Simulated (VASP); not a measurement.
# BaZrO3 (Pm-3m) in VASP: G0W0 quasiparticle levels with PBE

Aim: the G0W0 quasiparticle levels of BaZrO3 with PBE.

Program: VASP 6.6.1. These are calculated values, not measurements. Logs are shortened: lines on timing, memory, paths and dates and some standing lists are left out, and cuts for length are marked.

**1. The cell of the first run**

Symmetry: Pm-3m, No. 221, cubic system. Conventional cell: a = 4.205 Å, b = 4.205 Å, c = 4.205 Å, α = 90.00°, β = 90.00°, γ = 90.00°. Within 3.9 Å of Ba (site symmetry m-3m) lie 12 O at 2.97 Å and 8 Zr at 3.64 Å. Within 2.8 Å of Zr (site symmetry m-3m) lie 6 O at 2.10 Å. Within 2.8 Å of O (site symmetry 4/mmm) lie 2 Zr at 2.10 Å.

**2. G0W0 quasiparticle levels, PBE**

File POSCAR:

```
BaZrO3
1.0
    4.2053518218      0.0000000000      0.0000000000
    0.0000000000      4.2053518218      0.0000000000
    0.0000000000      0.0000000000      4.2053518218
Ba Zr O
1 1 3
Direct
    0.0000000000      0.0000000000      0.0000000000
    0.5000000000      0.5000000000      0.5000000000
    0.0000000000      0.5000000000      0.5000000000
    0.5000000000      0.0000000000      0.5000000000
    0.5000000000      0.5000000000      0.0000000000
```

File INCAR.step1:

```
SYSTEM = BaZrO3
ALGO = Normal
EDIFF = 1E-8
ENCUT = 500
GGA = PE
ISMEAR = 0
LASPH = .TRUE.
LCHARG = .FALSE.
LREAL = .FALSE.
LWAVE = .TRUE.
NELM = 100
PREC = Accurate
SIGMA = 0.01
```

File INCAR.step2:

```
SYSTEM = BaZrO3
ALGO = Exact
EDIFF = 1E-8
ENCUT = 500
GGA = PE
ISMEAR = 0
ISTART = 1
LASPH = .TRUE.
LCHARG = .FALSE.
LOPTICS = .TRUE.
LREAL = .FALSE.
LWAVE = .TRUE.
NBANDS = 214
NELM = 1
PREC = Accurate
SIGMA = 0.01
```

File INCAR.step3:

```
SYSTEM = BaZrO3
ALGO = EVGW0
EDIFF = 1E-8
ENCUT = 500
ENCUTGW = 100.0
GGA = PE
ISMEAR = 0
ISTART = 1
LASPH = .TRUE.
LCHARG = .FALSE.
LREAL = .FALSE.
LWAVE = .FALSE.
NBANDS = 214
NBANDSGW = 28
NELMGW = 1
NOMEGA = 48
PREC = Accurate
PRECFOCK = Fast
SIGMA = 0.01
```

File KPOINTS:

```
k-points
0
G
  2 2 2
  0 0 0
```

Potentials or basis: VASP PAW PBE potentials, release 64 (Ba_sv_GW, Zr_sv_GW, O_GW).

Run with:

```
$ cat potpaw_PBE.64/Ba_sv_GW/POTCAR potpaw_PBE.64/Zr_sv_GW/POTCAR potpaw_PBE.64/O_GW/POTCAR > POTCAR
$ cp INCAR.step1 INCAR
$ mpirun -np 1 vasp_std > vasp.out
$ cp INCAR.step2 INCAR
$ mpirun -np 1 vasp_std > vasp.out
$ cp INCAR.step3 INCAR
$ mpirun -np 1 vasp_std > vasp.out
```

OUTCAR:

```text
SYSTEM = BaZrO3
   EDIFF = 1E-8
   ENCUT = 500
   ENCUTGW = 100.0
   GGA = PE
   ISMEAR = 0
   ISTART = 1
   LASPH = .TRUE.
   LREAL = .FALSE.
   NELMGW = 1
   PREC = Accurate
   PRECFOCK = Fast

 ion  position               nearest neighbor table
   1  0.000  0.000  0.000-
   2  0.500  0.500  0.500-   3 2.10   4 2.10   5 2.10   5 2.10   4 2.10   3 2.10
   3  0.000  0.500  0.500-   2 2.10   2 2.10
   4  0.500  0.000  0.500-   2 2.10   2 2.10
   5  0.500  0.500  0.000-   2 2.10   2 2.10

  LATTYP: Found a simple cubic cell.
 ALAT       =     4.2053518218

  Lattice vectors:

 A1 = (   4.2053518218,   0.0000000000,   0.0000000000)
 A2 = (   0.0000000000,   4.2053518218,   0.0000000000)
 A3 = (   0.0000000000,   0.0000000000,   4.2053518218)

Analysis of symmetry for initial positions (statically):
=====================================================================
 Subroutine PRICEL returns:
 Original cell was already a primitive cell.

 Routine SETGRP: Setting up the symmetry group for a
 simple cubic supercell.

 Subroutine GETGRP returns: Found 48 space group operations
 (whereof 48 operations were pure point group operations)
 out of a pool of 48 trial point group operations.

The static configuration has the point symmetry O_h .

Analysis of symmetry for dynamics (positions and initial velocities):
=====================================================================
 Subroutine PRICEL returns:
 Original cell was already a primitive cell.

 Routine SETGRP: Setting up the symmetry group for a
 simple cubic supercell.

 Subroutine GETGRP returns: Found 48 space group operations
 (whereof 48 operations were pure point group operations)
 out of a pool of 48 trial point group operations.

The dynamic configuration has the point symmetry O_h .

 Subroutine INISYM returns: Found 48 space group operations
 (whereof 48 operations are pure point group operations),
 and found     1 'primitive' translations

----------------------------------------------------------------------------------------

                                     Primitive cell

  volume of cell :      74.3716

  direct lattice vectors                    reciprocal lattice vectors
     4.205351822  0.000000000  0.000000000     0.237792233  0.000000000  0.000000000
     0.000000000  4.205351822  0.000000000     0.000000000  0.237792233  0.000000000
     0.000000000  0.000000000  4.205351822     0.000000000  0.000000000  0.237792233

[... 38 lines left out ...]

 Subroutine IBZKPT returns following result:
 ===========================================

 Found      4 irreducible k-points:

 Following reciprocal coordinates:
            Coordinates               Weight
  0.000000  0.000000  0.000000      1.000000
  0.500000  0.000000  0.000000      3.000000
  0.500000  0.500000  0.000000      3.000000
  0.500000  0.500000  0.500000      1.000000
   k-points           NKPTS =      4   k-points in BZ     NKDIM =      8   number of bands    NBANDS=    214
   number of dos      NEDOS =    301   number of ions     NIONS =      5
   total plane-waves  NPLWV =  32768
   dimension x,y,z NGX =    32 NGY =   32 NGZ =   32
   dimension x,y,z NGXF=    64 NGYF=   64 NGZF=   64
   ions per type =               1   1   3
   NGX,Y,Z   is equivalent  to a cutoff of  12.65, 12.65, 12.65 a.u.
   NGXF,Y,Z  is equivalent  to a cutoff of  25.30, 25.30, 25.30 a.u.
 SYSTEM =  BaZrO3
   PREC   = accura    normal or accurate (medium, high low for compatibility)
   ISTART =      1    job   : 0-new  1-cont  2-samecut
   ICHARG =      0    charge: 1-file 2-atom 10-const
   ISPIN  =      1    spin polarized calculation?
   LNONCOLLINEAR =      F non collinear calculations
   LSORBIT =      F    spin-orbit coupling
   LASPH  =      T    aspherical Exc in radial PAW
   ENCUT  =  500.0 eV  36.75 Ry    6.06 a.u.   7.67  7.67  7.67*2*pi/ulx,y,z
   NELM   =     60;   NELMIN=  2; NELMDL=  0     # of ELM steps
   EDIFF  = 0.1E-07   stopping-criterion for ELM
   LREAL  =      F    real-space projection
   EDIFFG = 0.1E-06   stopping-criterion for IOM
   NSW    =      0    number of steps for IOM
   IBRION =     -1    ionic relax: 0-MD 1-quasi-New 2-CG
   NFREE  =      0    steps in history (QN), initial steepest desc. (CG)
   ISIF   =      0    stress and relaxation
   ISYM   =      3    0-nonsym 1-usesym 2-fastsym
   POTIM  = 0.5000    time-step for ionic-motion
   TEBEG  =    0.0;   TEEND  =   0.0 temperature during run
   PSTRESS=    0.0 pullay stress
   NELECT =      40.0000    total number of electrons
   NUPDOWN=      -1.0000    fix difference up-down
   EMIN   =  10.00;   EMAX   =-10.00  energy-range for DOS
   EFERMI =   0.00;   METHOD = LEGACY
   ISMEAR =     0;   SIGMA  =   0.01  broadening in eV -4-tet -1-fermi 0-gaus
   EFERMI_NEDOS =   21; number of points for ismear=-14 and -15
   IALGO  =     38    algorithm
   IMIX   =      4    mixing-type and parameters
     AMIX     =   0.40;   BMIX     =  1.00
     AMIX_MAG =   1.60;   BMIX_MAG =  1.00
  volume/ion in A,a.u.               =      14.87       100.38
  Fermi-wavevector in a.u.,A,eV,Ry     =   1.331351  2.515888 24.116257  1.772495
  Thomas-Fermi vector in A             =   2.460368
   LORBIT       =      0    0 simple, 1 ext, 2 COOP (PROOUT), +10 PAW based schemes
   GGA     = PE    functional components
   LHFCALC =     T    Hartree Fock is set to
   PRECFOCK=fast      Normal, Fast or Accurate (Low or Medium for compatibility)
   ENCUT4O =  -1.0   cutoff for four orbital integrals eV
   NKREDX  =     1    reduce k-point grid by
   NKREDY  =     1    reduce k-point grid by
   NKREDZ  =     1    reduce k-point grid by
   AEXX    =    1.0000 exact exchange contribution
   HFSCREEN=    0.0000 screening length (either q_TF or 0.3 A-1)
   HFSCREENC=   0.0000 screening length for correlation (either q_TF or 0.3 A-1)
   ENCUTFOCK=  -1.0 apply spherical cutoff to Coloumb kernel
   IVDW    =     0    specifies the selected vdW correction
   LEPSILON=     F    determine dielectric tensor
   LRPA    =     F    only Hartree local field effects (RPA)
   LRPAFORCE           =     F    calculate RPA forces
   ENCUTGW             = 100.0    cutoff for response function in eV
   ENCUTGWSOFT         =  80.0    soft cutoff for Coulomb kernel in GW response function in eV
   ENCUTLF             =  -1.0    cutoff for local field effects
   NELMGW              =     1    number of iterations in solving QP/BSE equation
   NELMHF              =     1    number of iterations in the inner HF iteration
   NKREDLFX            =     1    NKREDLFY  =   1   NKREDLFZ  =   1
 non-spin polarized calculation
 Gauss-broadening in eV      SIGMA  =   0.01
  energy-cutoff  :      500.00
  volume of cell :       74.37
 maximum number of plane-waves:      1924
 NGX is ok and might be reduce to    32
  NGX = 18; NGY = 18; NGZ = 18
   NGX = 15   NGY = 15   NGZ = 15
 maximum number of plane-waves:       174
 NGX is ok and might be reduce to    14

 QP shifts <psi_nk| G(iteration)W_0 |psi_nk>: iteration 1
 for sc-GW calculations column KS-energies equals QP-energies in previous step
 and V_xc(KS)=  KS-energies - (<T + V_ion + V_H > + <T+V_H+V_ion>^1  + <V_x>^1)

 k-point   1 :       0.0000    0.0000    0.0000
  band No.  KS-energies  QP-energies   sigma(KS)   V_xc(KS)     V^pw_x(r,r')   Z            occupation Imag(sigma)

      1     -42.2203     -43.5035     -22.6473     -20.6749     -34.3320       0.6505       2.0000       1.5231
      2     -20.3554     -21.7749     -21.3200     -19.3659     -27.7834       0.7264       2.0000       0.8163
      3     -20.3554     -21.7749     -21.3200     -19.3659     -27.7834       0.7264       2.0000       0.8163
      4     -20.3554     -21.7749     -21.3200     -19.3659     -27.7834       0.7264       2.0000       0.8163
      5     -20.1275     -20.9832     -16.3908     -15.1472     -24.4403       0.6881       2.0000       1.5374
      6     -11.1906     -12.6503     -21.4265     -19.2571     -30.6990       0.6728       2.0000       1.1483
[... 116 lines left out ...]
     27      14.2695      15.3068     -10.0687     -11.3748      -5.2206       0.7942       0.0000      -0.2813
     28      14.2695      15.3068     -10.0687     -11.3748      -5.2206       0.7942       0.0000      -0.2813
```

OUTCAR.step1:

```text
SYSTEM = BaZrO3
   EDIFF = 1E-8
   ENCUT = 500
   GGA = PE
   ISMEAR = 0
[... 318 lines left out ...]
      2.10268      2.10268      2.10268         0.000000      0.000000      0.000000
      0.00000      2.10268      2.10268         0.000000      0.000000      0.000000
      2.10268      0.00000      2.10268         0.000000      0.000000      0.000000
      2.10268      2.10268      0.00000         0.000000      0.000000      0.000000
 -----------------------------------------------------------------------------------
    total drift:                                0.000000     -0.000000     -0.000000

  FREE ENERGIE OF THE ION-ELECTRON SYSTEM (eV)
  ---------------------------------------------------
  free  energy   TOTEN  =       -44.3595966781 eV

  energy  without entropy=      -44.3595966781  energy(sigma->0) =      -44.35959668
```

Wall time 3 min (1 thread of Intel Xeon 6975P-C (Granite Rapids), shared host); peak memory 0.74 GiB.

Results:

| Property | Result |
| --- | --- |
| Band gap on the k mesh, mean-field level | 3.01 eV, indirect (least direct gap 3.23 eV) |
| Quasiparticle gap | 4.28 eV |
| Least direct quasiparticle gap | 4.56 eV |

Caveat: the k points lie up to 0.75 Å⁻¹ apart; screening cutoff and mesh are small and nothing is extrapolated, so the quasiparticle values aren't converged; spin-orbit coupling is left out, which moves the levels of the heavy elements. A k mesh can miss the band edges.

Refining the calculation:

A setting needs another look in the VASP run above. The frequency grid, with NOMEGA = 48 and OMEGAMAX left to VASP, is too coarse. By default VASP stretches the grid to reach the deepest valence level, and Zr_sv_GW holds deep semicore states, so few points are left for the transitions near the gap.

So the calculation was run again with these lines in the INCAR, all else as before:

```
NOMEGA = 96
OMEGAMAX = 30
```

A third run, with NOMEGA = 192, tests whether that is enough.

|  | first run | second run | third run |
| --- | --- | --- | --- |
| quasiparticle gap (eV) | 4.28 | 4.18 | 4.19 |
| least direct quasiparticle gap (eV) | 4.56 | 4.46 | 4.47 |

The coarse grid made the gap 0.10 eV wider than the second run's. Refining further moves it by only 0.01 eV, so about 4.19 eV is the value to keep from these settings. The k mesh, the bands and the response cutoff are unchanged, so this says nothing about their convergence.

All runs used VASP 6.6.1, the later ones in a build with local bug fixes that don't change this comparison. The second took 139 s on one core of an Intel Xeon 6975P-C, on a shared host.
